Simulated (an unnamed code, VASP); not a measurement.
# Cross-check of CdSe (Cadmoselite) between VASP and the unnamed code, part 3 of 3

Aim: how closely do two programs agree when they are given the same cell, functional and k mesh? The cell is taken from a series of runs on this material, whose earlier steps may have relaxed, scaled, displaced or heated it; both programs get it as it stands.

VASP 6.6.1 and the unnamed code.

So far: The structure; VASP: zone-centre phonons, PBE.

## Step 3: unnamed code: zone-centre phonons, PBE

Level of this step: the unnamed code beside VASP: Kohn-Sham DFT, plane waves, PBE (unnamed code).

The unnamed code runs on its PAW soft_1 files.

The same cell, functional and mesh now go to the unnamed code.

input.yaml reads:

```yaml
crystal:
  lattice:
    - [4.383038053, 0.0, 0.0]
    - [-2.1915190265, 3.7958222997, 0.0]
    - [0.0, 0.0, 7.1550110671]
  atoms:
    - { symbol: Cd, position: [0.3333333333, 0.6666666667, 0.0046351237] }
    - { symbol: Cd, position: [0.6666666667, 0.3333333333, 0.5046351237] }
    - { symbol: Se, position: [0.3333333333, 0.6666666667, 0.3803648763] }
    - { symbol: Se, position: [0.6666666667, 0.3333333333, 0.8803648763] }
kpoints:
  mp_grid: { grid: [9, 9, 6] }
hamiltonian:
  xc: pbe
  pseudopotentials: { kind: paw, paw: { folder: soft_1 } }
scf:
  occupations: { method: fixed }
output:
  eigenvalues: true
phonons:
  method: dfpt
  dielectric: true
  rigid_motions: translations
basis:
  ecutwfc: 550
```

Run with:

```bash
dft run input.yaml --threads 4 --pin off --max-ram 8192MiB --backend cpu --events-out ev --progress --plain --runs-dir out
```

Numbers of over 12 decimals in the logs are rounded to 6 here.

What it wrote:

```text
Engine: dft, x86_64-unknown-linux-gnu
Pseudopotentials: kind: paw
Pseudopotential: Cd, paw, valence charge 20, recommended cutoff 420 eV (normal), soft_1/Cd.paw
Pseudopotential: Se, paw, valence charge 16, recommended cutoff 420 eV (normal), soft_1/Se.paw
Functional definition: PBE
  parameter kappa = 0.804
  parameter beta = 0.066725
  exchange = pbe_x(kappa = kappa, mu = beta*pi^2/3)
  correlation = pbe_c(beta = beta)
Crystal: 4 atoms, lattice volume = 119.040 Å³
Basis set: ecut = 550 eV, 3465 PW (Γ), exchange–correlation on 72×72×120 points (8 copies of the dense FFT grid, shifted against one another)
Bands: 44, of which v1, the nominal top of the filled ones, is band 36 counted from 1 (35 counted from 0)
Symmetry: 12 space group operations
k-points: 140 of 486 (irreducible under 2 space group operations, time reversal used)
Non-local potential: Cd, projectors of the file, l = 0: 3, l = 1: 2, l = 2: 2, l = 3: 1
Non-local potential: Se, projectors of the file, l = 0: 2, l = 1: 2, l = 2: 3, l = 3: 1
PAW form: soft (Blöchl's): semilocal exchange-correlation on the pseudo side does not see the compensation charge
PAW one-centre angular grid: Cd, 590 points (default); XC on 64 Gauss nodes
PAW one-centre angular grid: Se, 590 points (default); XC on 64 Gauss nodes
Initial density: superposition of atomic densities (chi_scale 0.1, normalization cell, long waves kept (reshape's long-wave potential 0.00 eV rms))
Initial wavefunctions: pseudopotential atomic-orbital guess
Functional: x = pbe(κ = 0.804, μ = 0.219515), c = pbe(β = 0.066725)
SCF iter   1: F=—  HF=-27450.873564 eV  |F-HF|=—  |Δ(HF+E_count)|=         —  Δρ=5.00e-2  dr2=2.99e0  ethr=3.10e-3  ⟨swp⟩=4.6  Hψ=18645  notcnv=0  defer=830
preconditioner: auto → Resta (q_TF=auto, 2.509 Å⁻¹)  ε∞=3.6  [insulator: Δε(μ)=0.159 eV  Ē_g=12.659 eV  n_scr=34 (ndim 8)  ℏωp=20.4 eV  f_vac=0.184  ε∞_Penn≈3.6]
SCF iter   2: F=—  HF=-27449.855848 eV  |F-HF|=—  |Δ(HF+E_count)|=    1.02e0  Δρ=1.80e-2  dr2=2.77e-1  ethr=3.10e-3  ⟨swp⟩=3.0  Hψ=10456  notcnv=0  defer=593
SCF iter   3: F=—  HF=-27449.763775 eV  |F-HF|=—  |Δ(HF+E_count)|=   9.21e-2  Δρ=7.99e-3  dr2=5.08e-2  ethr=3.85e-4  ⟨swp⟩=3.0  Hψ=10746  notcnv=0  defer=825
SCF iter   4: F=—  HF=-27449.755241 eV  |F-HF|=—  |Δ(HF+E_count)|=   8.53e-3  Δρ=1.18e-3  dr2=3.62e-3  ethr=7.06e-5  ⟨swp⟩=2.3  Hψ=10535  notcnv=0  defer=827
SCF iter   5: F=—  HF=-27449.755855 eV  |F-HF|=—  |Δ(HF+E_count)|=   6.13e-4  Δρ=6.07e-4  dr2=5.24e-4  ethr=5.03e-6  ⟨swp⟩=2.0  Hψ=9937  notcnv=0  defer=839
SCF iter   6: F=—  HF=-27449.756244 eV  |F-HF|=—  |Δ(HF+E_count)|=   3.90e-4  Δρ=2.45e-4  dr2=1.14e-4  ethr=7.28e-7  ⟨swp⟩=2.0  Hψ=9937  notcnv=0  defer=839
SCF iter   7: F=—  HF=-27449.756473 eV  |F-HF|=—  |Δ(HF+E_count)|=   2.29e-4  Δρ=4.96e-5  dr2=3.86e-6  ethr=1.58e-7  ⟨swp⟩=2.0  Hψ=8533  notcnv=0  defer=839
SCF iter   8: F=—  HF=-27449.756442 eV  |F-HF|=—  |Δ(HF+E_count)|=   3.10e-5  Δρ=1.07e-5  dr2=1.59e-7  ethr=5.36e-9  ⟨swp⟩=2.0  Hψ=9657  notcnv=0  defer=509
SCF iter   9: F=—  HF=-27449.756443 eV  |F-HF|=—  |Δ(HF+E_count)|=   6.49e-7  Δρ=2.00e-6  dr2=7.80e-9  ethr=2.21e-10  ⟨swp⟩=2.0  Hψ=9656  notcnv=0  defer=608
SCF iter  10: F=—  HF=-27449.756443 eV  |F-HF|=—  |Δ(HF+E_count)|=   2.85e-8  Δρ=6.66e-7  dr2=5.93e-10  ethr=1.08e-11  ⟨swp⟩=2.0  Hψ=8268  notcnv=0  defer=617
SCF iter  11: F=-27449.756443 eV  HF=-27449.756443 eV  |F-HF|=4.00e-11  |Δ(HF+E_count)|=   1.05e-9  Δρ=1.10e-7  dr2=1.43e-11  ethr=1.00e-12  ⟨swp⟩=13.2  Hψ=38172  notcnv=0
SCF 1 converged in 11 iterations: F = -27449.756443 eV  dr2 = 1.43e-11
  greatest PAW one-centre occupation: 1.000 electrons in one spin orbital (limit 2), on the Cd atom at site 1 (counted from 0), in its partial waves of l = 0
NSCF: frozen V_eff on 4 k-points
DFPT response loops at Γ: preconditioner auto → none (the input reference at scf.mixing.eps_inf says where Resta's filter doesn't serve); β = 0.50; Broyden in place of MSR1
── the response to a field inside a basis, on 18×18×10 k-points: an SCF that follows is theirs, and a resumed run solves both again ──
Bands: 37, of which v1, the nominal top of the filled ones, is band 36 counted from 1 (35 counted from 0)
k-points: 450
Initial density: handed on by an earlier stage of this run
Initial wavefunctions: pseudopotential atomic-orbital guess (no wavefunctions were taken with the density)
Eigensolver: Dense (450 Hₖ)
SCF iter   1: F=—  HF=-27449.726377 eV  |F-HF|=—  |Δ(HF+E_count)|=         —  Δρ=1.04e-4  dr2=4.71e-6  ethr=1.00e-1
preconditioner: auto → Resta (q_TF=auto, 2.509 Å⁻¹)  ε∞=6.0  [insulator: Δε(μ)=0.594 eV  Ē_g=9.148 eV  n_scr=34 (ndim 8)  ℏωp=20.4 eV  f_vac=0.217  ε∞_Penn≈6.0]
SCF iter   2: F=—  HF=-27449.726382 eV  |F-HF|=—  |Δ(HF+E_count)|=   5.16e-6  Δρ=5.66e-5  dr2=1.50e-6  ethr=6.54e-9
SCF iter   3: F=—  HF=-27449.726384 eV  |F-HF|=—  |Δ(HF+E_count)|=   2.63e-6  Δρ=1.00e-5  dr2=1.51e-7  ethr=2.08e-9
SCF iter   4: F=-27449.726384 eV  HF=-27449.726384 eV  |F-HF|=4.29e-8  |Δ(HF+E_count)|=   1.09e-7  Δρ=4.36e-6  dr2=3.77e-8  ethr=2.09e-10
SCF 1 converged in 4 iterations: F = -27449.726384 eV  dr2 = 3.77e-8
DFPT response loops at Γ: mixed as the last ones told, above
WARN: field response: ε∞ stands inside a basis, on 18×18×10 points; the force constants stand on the 9×9×6 k-mesh, whose period is 8.38 times the interband length at k = (0.0000, 0.0000, 0.0000), direct gap 0.542 eV, under 14: take them and everything formed from them as unconverged, and compare with a denser kpoints.mp_grid
SCF converged after 11 iterations
Free energy (F): -27449.756443 eV
Harris-Foulkes:  -27449.756443 eV  (|F-HF|=4.00e-11)
Internal energy: -27449.756443 eV  (E = F + TS)
E sigma→0 (E₀):  -27449.756443 eV
Fermi energy:    6.521201 eV
--- Per-component energies (eV) ---
  E_band       = -1840.062939
  E_kinetic    = 1101.341154
  E_local      = -13535.789658  (includes V_loc(G=0)·N_el)
  E_nonlocal   = -468.154621
  E_hartree    = 6563.411102
  E_xc         = -482.941554
  E_vxc        = -572.322278  (∫ρ·V_xc dr)
  E_paw        = -12459.279574  (= ΣΔE_a)
  E_vpaw       = -1491.960062  (= ΣTr[D̂ρ^β])
  E_aug_tail   = 0.000050  (compensation charges beyond the density's cutoff)
  E_ewald      = -8168.343343
  E_smearing   = -0.000000  (= −TS)
  E_closure    = 0.000000  (closes the sum)
  Σ components = -27449.756443   (vs F -27449.756443, Δ=0.00e0)
--- Band table (eV; the first three rows and the last of 140) ---
  k-point 0: bands = [... 32 lower, 5.8357, 6.4777, 6.5212, 6.5212, 7.0634, 8.6687, 12.3868, 12.3868, ... 4 higher]
  k-point 1: bands = [... 32 lower, 5.8781, 5.8781, 6.4713, 6.4713, 7.7193, 8.7087, 12.4126, 12.4244, ... 4 higher]
  k-point 2: bands = [... 32 lower, 5.9964, 5.9964, 6.3383, 6.3383, 8.4307, 8.7943, 12.1104, 12.5484, ... 4 higher]
  k-point 139: bands = [... 32 lower, 4.8853, 4.8853, 5.3940, 5.3940, 10.1234, 10.1234, 11.7870, 11.7870, ... 4 higher]
--- Phonons (Γ-DFPT): 4 representative perturbations + reference, on 140 of 486 k-points (Σ response iterations 14) ---
  k mesh reduced under 2 symmetry operations, with k and −k counted as one. Each operation leaves every solved perturbation unchanged. A smaller set is not considered because the run solves the response to a homogeneous field
  ASR residual: 4.979e-5 → 0.000e0 eV/Å²; symmetrization residual: 1.920e-5 eV/Å²
  ASR residual per site (eV/Å²): 4.98e-5 4.98e-5 3.76e-5 3.76e-5
  Γ frequencies (cm⁻¹): 0.00 0.00 0.00 34.52 34.52 117.10 152.04 156.49 156.49 158.50 158.50 172.97
  ε∞ (high-frequency dielectric tensor):
        7.742514     0.000000     0.000000
        0.000000     7.742514    -0.000000
        0.000000    -0.000000     7.799670
  ε⁰ (static dielectric tensor: ions relaxed, cell fixed):
       11.388513    -0.000000     0.000000
       -0.000000    11.388513     0.000000
        0.000000     0.000000    12.061582
  ε⁰ − ε∞ (ionic part):
        3.645999    -0.000000     0.000000
       -0.000000     3.645999     0.000000
        0.000000     0.000000     4.261913
  softest optical mode at Γ: 34.52 cm⁻¹; the repairs (sum rule, projections) moved no ω² at Γ by more than (0.96 cm⁻¹)²
  Born effective charges Z* (e; rows j = field, columns β = displacement):
    site 0:
         2.23827    0.00000   -0.00000
         0.00000    2.23827   -0.00000
         0.00000    0.00000    2.35113
    site 1:
         2.23827    0.00000    0.00000
        -0.00000    2.23827    0.00000
        -0.00000   -0.00000    2.35113
    site 2:
        -2.23827   -0.00000    0.00000
        -0.00000   -2.23827    0.00000
        -0.00000    0.00000   -2.35113
    site 3:
        -2.23827   -0.00000   -0.00000
         0.00000   -2.23827   -0.00000
        -0.00000   -0.00000   -2.35113
  Z* charge neutrality: 5.168e-3 e pre-enforcement
  solved inside a basis spanned on kpoints, on 18×18×10 k-points transformed towards the longest dipole: ε∞ is read to err by 2.9e-2, Z* by 2.4e-2 e (field_mesh: kpoints solves on kpoints); Z* is corrected for what the basis lacks
  optical modes at Γ without the LO–TO term, one row a degenerate level:
      ω (cm⁻¹)  modes    IR ((D/Å)²/amu)
         34.52      2             0.0000
        117.10      1             0.0000
        152.04      1             5.4988
[...]
optical modes at Γ + LO–TO along q̂ = [1.0000, 0.0000, 0.0000]:
      ω (cm⁻¹)  modes    IR ((D/Å)²/amu)
[...]
optical modes at Γ + LO–TO along q̂ = [0.0000, 1.0000, 0.0000]:
      ω (cm⁻¹)  modes    IR ((D/Å)²/amu)
[...]
172.97      1             0.0000
        189.80      1             4.9835
  optical modes at Γ + LO–TO along q̂ = [0.0000, 0.0000, 1.0000]:
      ω (cm⁻¹)  modes    IR ((D/Å)²/amu)
         34.52      2             0.0000
        117.10      1             0.0000
        156.49      2             9.9671
        158.50      2             0.0000
        172.97      1             0.0000
        189.07      1             5.4988
```

Elapsed: 15 min, on 4 threads of Intel Xeon at 2.50GHz (Skylake/Cascade Lake), shared host; peak memory 5.1 GiB.

Reading the cycles: dr2 is the Hartree energy of the density residual (eV), the measure of convergence; HF is the Harris–Foulkes estimate of the energy, which meets the free energy F at convergence.

## Step 4: Side by side

Known differences besides the potentials themselves: fixed occupations in the unnamed code, narrow Gaussian smearing in VASP; VASP's response is taken on the typed mesh, the unnamed code refines its own for the field response alone; the data sets hold 72 valence electrons in the unnamed code (on its PAW soft_1 files) and 36 in VASP; the cutoff is 550 eV in the unnamed code and 500 eV in VASP. Total energies have different zeros and are not compared.

Compared:

```tsv
quantity	unnamed code	VASP	difference
ε∞ xx	7.74	9.91	-21.90 %
ε∞ yy	7.74	9.91	-21.90 %
ε∞ zz	7.80	9.56	-18.37 %
Born charge of Cd1 (mean of the diagonal) (e)	2.28	2.32	-0.04
Born charge of Se3 (mean of the diagonal) (e)	-2.28	-2.32	+0.04
optical mode 1 to 2 (cm⁻¹)	34.5	34.3	+0.2
optical mode 3 (cm⁻¹)	117.1	117.4	-0.28 %
optical mode 4 (cm⁻¹)	152.0	154.1	-1.32 %
optical mode 5 to 6 (cm⁻¹)	156.5	158.9	-1.50 %
optical mode 7 to 8 (cm⁻¹)	158.5	160.9	-1.49 %
optical mode 9 (cm⁻¹)	173.0	174.6	-0.92 %
```

Modes are paired by rising frequency, not by their patterns, so a pair may set unlike modes beside each other; they are those without the splitting of longitudinal modes.

## Step 5: What came out

```
difference in ε∞ xx (zone-centre phonons, PBE) : -22 %
```

What this shows: The difference in ε∞ xx is -22 % (zone-centre phonons, PBE), beyond the 5 % picked in this series as the mark of a large difference. The data sets hold unlike numbers of valence electrons (72 in the unnamed code and 36 in VASP), so part of the differences comes from the potentials. What causes the difference of the zone-centre phonons, PBE pair stays open here. Such differences can come from data sets, numerical settings and the points named under the comparisons, not from the functional's error against experiment.

## Rerun: too coarse a k mesh for the dielectric tensor

The run discussed here is shown in an earlier part, not in this one.

The dielectric tensor of VASP's phonon run of CdSe at PBE comes from a 9×9×6 mesh. It converges far more slowly with the k mesh than the energy does, because the transitions with the least energy weigh most and often lie in a small part of the zone. VASP doesn't warn of that, so only denser meshes can show it.

The rerun has a denser mesh (without the modes, to save time). Changes to INCAR:

```diff
-IBRION = 8
-KPAR = 2
```

KPOINTS:

```
Automatic mesh
0
Gamma
36 36 24
0 0 0
```

Before and after:

| run | k mesh | ε∞ xx | ε∞ zz | Born charge xx of the first Cd (e) | Born charge xx of the first Se (e) |
| --- | --- | --- | --- | --- | --- |
| first run | 9×9×6 | 9.913 | 9.555 | 2.280 | -2.280 |
| the same again | 9×9×6 | 9.913 | 9.555 | 2.280 | -2.280 |
| test | 14×14×9 | 8.153 | 8.103 | 2.243 | -2.243 |
| test | 18×18×12 | 7.860 | 7.861 | 2.237 | -2.237 |
| test | 27×27×18 | 7.730 | 7.773 | 2.235 | -2.235 |
| rerun | 36×36×24 | 7.713 | 7.765 | 2.235 | -2.235 |

The last step of the series changes these results by at most 0.017 in ε∞ and 0.001 e, which is about how well the rerun is converged in this setting. The first run was on 2 MPI ranks of Intel Xeon Platinum 8488C (Sapphire Rapids), shared host. The new runs used another build of VASP 6.6.1, and the rerun was on 4 MPI ranks of AMD EPYC (Zen 4) in a virtual machine, shared host.

ε∞ xx goes from 9.913 to 7.713 (-22.2 %) and ε∞ zz goes from 9.555 to 7.765 (-18.7 %). These values supersede the first ones. Other numbers and conclusions that rest on the first run may be off too.

Beside the unnamed code, whose run is unchanged and keeps its own mesh (differences are the unnamed code less VASP):

| quantity | unnamed code | VASP, first | VASP, rerun | difference, first | difference, rerun |
| --- | --- | --- | --- | --- | --- |
| ε∞ xx | 7.742 | 9.913 | 7.713 | -2.171 | +0.029 |
| ε∞ zz | 7.800 | 9.555 | 7.765 | -1.756 | +0.035 |
| mean Born charge of the first Cd (e) | 2.276 | 2.317 | 2.273 | -0.041 | +0.003 |
| mean Born charge of the first Se (e) | -2.276 | -2.317 | -2.273 | +0.041 | -0.003 |

The rerun lies closer to the unnamed code in every row, so VASP's set-up was at least part of the first difference there.

[Lines on the potential files, build, host, timing and source positions are cut from VASP's logs without a mark.]

[Logs are printed without paths, hosts, clocks, repeated set-up lines and the standing remarks that a program may print on its own settings, such as how far it seeks lower states.]

[Hosts, paths, dates, database ids (printed as entryN), source tags and the programs' standing remarks are cut or masked in the printed files.]
